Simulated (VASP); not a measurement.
# Native point defects of ZrB2, part 3 of 3

Wanted: a map of the native defects of ZrB2, all in one supercell and at one level. The start is a cell from a database of measured crystal structures.

VASP 6.6.1, plane waves and PAW; the level of theory is named at each step.

So far, formation energy of the neutral defect (eV): step 7 (energies of this defect, 53 atoms, defect vacancy, element …) 5.55; step 9 (Zr18B35, element B, defect B vacancy) 3.23.

### 12. Relaxing the defect, 54 atoms, defect B on the Zr site (continued)

The steps of the relaxation:

```
step  energy less that of the first step (eV)  largest force (eV/Å)
   1                                   0.0000                0.6686
   2                                  -0.0984                0.2596
   3                                  -0.1182                0.1053
   4                                  -0.1186                0.1070
   5                                  -0.1268                0.0576
   6                                  -0.1284                0.0487
   7                                  -0.1303                0.0279
```

The atoms that moved most (Å):

```
atom      dx      dy      dz  length
Zr49   0.044   0.000   0.000   0.044
Zr43  -0.044   0.000   0.000   0.044
Zr41  -0.022   0.038   0.000   0.044
Zr53   0.022   0.038   0.000   0.044
Zr45  -0.022  -0.038   0.000   0.044
Zr39   0.022  -0.038   0.000   0.044
 B14   0.016  -0.009   0.014   0.024
 B15   0.016  -0.009  -0.014   0.024
```

The run ended after 7 ionic steps, 0.130 eV below its first step, once the forces on the free atoms met EDIFFG = -0.03.

The 12 first neighbours (B) lie 2.55 Å from the site in the perfect crystal and 2.54 Å on average after the relaxation (-0.1 %).

### 13. This defect's formation energies, 54 atoms, defect substitution, element Zr

This step: point defect, PBE; plane waves and PAW (VASP 6.6.1).

Derived from the runs above.

The formation energy is the energy of the relaxed defect cell less that of the perfect cell, with each removed atom booked to its reference and each added atom taken from it.

References, in eV an atom: B -6.698 (crystal R-3m) and Zr -8.517 (crystal P6_3/mmc). They were run at the supercell's cutoff and functional, without U, and count each element from its own phase.

### 14. Relaxing the defect, 55 atoms, defect interstitial Zr

This step: PBE; plane waves and PAW (Zr_sv, B) (VASP 6.6.1).

System of this step: Zr19B36. The cell holds 55 atoms: 19 Zr and 36 B. Cell: a = 9.524 Å, b = 9.524 Å, c = 7.077 Å, α = 90.0°, β = 90.0°, γ = 120.0°. It derives from ZrB2. Nearest the centre at fractional (0.000, 0.000, 0.250): Zr19 at 0.00 Å, Zr1 at 1.77 Å, Zr2 at 1.77 Å, B20 at 1.83 Å, B54 at 1.83 Å, B38 at 1.83 Å, B36 at 1.83 Å, B42 at 1.83 Å.

The input, INCAR:

```
SYSTEM = Zr19B36
PREC = Normal
ENCUT = 320
EDIFF = 1E-05
NELM = 120
ISMEAR = 1
SIGMA = 0.2
LREAL = Auto
ALGO = Fast
GGA = PE
NBANDS = 208
LASPH = .TRUE.
LORBIT = 11
LWAVE = .FALSE.
LCHARG = .TRUE.
KPAR = 4
NCORE = 2
IBRION = 2
NSW = 50
ISIF = 2
EDIFFG = -0.03
POTIM = 0.4
MAXMIX = 40
ISYM = 2
```

The input, POSCAR:

```
Zr19B36
1.0
    9.5242072161      0.0000000000      0.0000000000
   -4.7621036082      8.2482054000      0.0000000000
    0.0000000000      0.0000000000      7.0767205454
Zr B
19 36
Direct
    0.0000000000      0.0000000000      0.0000000000
    0.0000000000      0.0000000000      0.5000000000
    0.0000000000      0.3333333300      0.0000000000
    0.0000000000      0.3333333300      0.5000000000
    0.0000000000      0.6666666700      0.0000000000
    0.0000000000      0.6666666700      0.5000000000
    0.3333333300      0.0000000000      0.0000000000
    0.3333333300      0.0000000000      0.5000000000
    0.3333333300      0.3333333300      0.0000000000
    0.3333333300      0.3333333300      0.5000000000
    0.3333333300      0.6666666700      0.0000000000
    0.3333333300      0.6666666700      0.5000000000
    0.6666666700      0.0000000000      0.0000000000
    0.6666666700      0.0000000000      0.5000000000
    0.6666666700      0.3333333300      0.0000000000
    0.6666666700      0.3333333300      0.5000000000
    0.6666666700      0.6666666700      0.0000000000
    0.6666666700      0.6666666700      0.5000000000
    0.0000000000      0.0000000000      0.2500000000
    0.2222222200      0.1111111100      0.2500000000
    0.2222222200      0.1111111100      0.7500000000
    0.2222222200      0.4444444400      0.2500000000
    0.2222222200      0.4444444400      0.7500000000
    0.2222222200      0.7777777800      0.2500000000
    0.2222222200      0.7777777800      0.7500000000
    0.5555555600      0.1111111100      0.2500000000
    0.5555555600      0.1111111100      0.7500000000
    0.5555555600      0.4444444400      0.2500000000
    0.5555555600      0.4444444400      0.7500000000
    0.5555555600      0.7777777800      0.2500000000
    0.5555555600      0.7777777800      0.7500000000
    0.8888888900      0.1111111100      0.2500000000
    0.8888888900      0.1111111100      0.7500000000
    0.8888888900      0.4444444400      0.2500000000
    0.8888888900      0.4444444400      0.7500000000
    0.8888888900      0.7777777800      0.2500000000
    0.8888888900      0.7777777800      0.7500000000
    0.1111111100      0.2222222200      0.2500000000
    0.1111111100      0.2222222200      0.7500000000
    0.1111111100      0.5555555600      0.2500000000
    0.1111111100      0.5555555600      0.7500000000
    0.1111111100      0.8888888900      0.2500000000
    0.1111111100      0.8888888900      0.7500000000
    0.4444444400      0.2222222200      0.2500000000
    0.4444444400      0.2222222200      0.7500000000
    0.4444444400      0.5555555600      0.2500000000
    0.4444444400      0.5555555600      0.7500000000
    0.4444444400      0.8888888900      0.2500000000
    0.4444444400      0.8888888900      0.7500000000
    0.7777777800      0.2222222200      0.2500000000
    0.7777777800      0.2222222200      0.7500000000
    0.7777777800      0.5555555600      0.2500000000
    0.7777777800      0.5555555600      0.7500000000
    0.7777777800      0.8888888900      0.2500000000
    0.7777777800      0.8888888900      0.7500000000
```

The input, KPOINTS:

```
Automatic mesh
0
Gamma
3 3 3
0 0 0
```

The projector-augmented-wave data sets are Zr_sv and B (PBE family, release 64).

On the command line:

```console
> mpirun -np 8 vasp_std
```

Run time: 85 s. Hardware: 8 MPI ranks of Intel Xeon 6975P-C (Granite Rapids), shared host.

The run ended with an error.

VASP's message: “ERROR FEXCP: supplied Exchange-correletion table is too small, maximal index : 6903”. No number of this run is used.

### 15. All defects in both limits

This step: native point defects, PBE; plane waves and PAW (VASP 6.6.1).

This step runs nothing: it gathers the runs above.

Neutral cells; the limits come from the host's formation enthalpy alone. Formation energies:

```
          defect  charge  formation energy, Zr-rich (eV)  formation energy, B-rich (eV)
      Zr vacancy       0                           5.554                          2.506
       B vacancy       0                           1.709                          3.233
Zr on the B site       0                           9.828                           14.4
B on the Zr site       0                           10.29                          5.719
```

### 16. Outcome

```yaml
host_formation_enthalpy: -1.02 eV/atom
```

In the Zr-rich limit the cheapest defect is the B vacancy, at 1.71 eV. In the B-rich limit the cheapest defect is the Zr vacancy, at 2.51 eV. Not obtained, since the runs crashed, ran out of time or did not converge: interstitial Zr, charge 0. The supercell of 54 atoms is small. Potential shifts are not applied, only the charges listed were run, and a negative energy can also mean that the host's structure gives way. Each defect was run on one site, no other kinds were tried, and all belong to one structure, the phase of space group P6/mmm. The limits are set by the pure elements; where other compounds of the two lie between, the true range is narrower and the order of defects can differ.

### Getting the failed run to converge

The relaxation in step 14 stopped with an error:

```text
|     ERROR FEXCP: supplied Exchange-correletion table                        |
|      is too small, maximal index : 6903                                     |
```

The new tries, beside the failed run:

| run | outcome | wall time |
| --- | --- | --- |
| first run | stopped with an error | 85 s |
| the same settings | stopped with an error | 4.5 min |
| a shorter trial step for the ions | converged after 18 ionic steps | 19 min |

The first run was on 8 MPI ranks of Intel Xeon 6975P-C (Granite Rapids), shared host. The new runs used another build of VASP 6.6.1, on 8 MPI ranks of AMD EPYC (Zen 3) in a virtual machine, shared host. The input that worked differs from the first in these lines:

```diff
-POTIM = 0.4
+POTIM = 0.1
```

Started by `mpirun -np 8 vasp_std`, it ends with:

```text
RMM:   3    -0.440289327454E+03   -0.36197E-04   -0.11709E-04  2512   0.178E-02    0.188E-02
RMM:   4    -0.440289316293E+03    0.11161E-04   -0.34428E-05  1768   0.867E-03    0.617E-03
RMM:   5    -0.440289307614E+03    0.86797E-05   -0.10689E-05  1519   0.495E-03
  18 F= -.44028931E+03 E0= -.44027493E+03  d E =-.359017E-03
 trial-energy change:   -0.000359  1 .order   -0.000365   -0.000499   -0.000231
 step:   4.5020(harm=  4.5020)  dis= 0.00324  next Energy=  -440.289414 (dE=-0.465E-03)
 reached required accuracy - stopping structural energy minimisation
```

Among its results: energy -440.2749 eV; no gap; pressure 14.37 GPa.

[Lines on the potential files, build, host, timing and source positions are cut from VASP's logs without a mark.]

[Logs are printed without paths, hosts, clocks, repeated set-up lines and the standing remarks that a program may print on its own settings, such as how far it seeks lower states.]

[Hosts, paths, dates, database ids (printed as entryN), source tags and the programs' standing remarks are cut or masked in the printed files.]

[Runs that stopped without an error message from VASP are left out.]

[In band tables of VASP the shares of atoms and orbitals are scaled to a sum of 1 inside the atoms' spheres.]
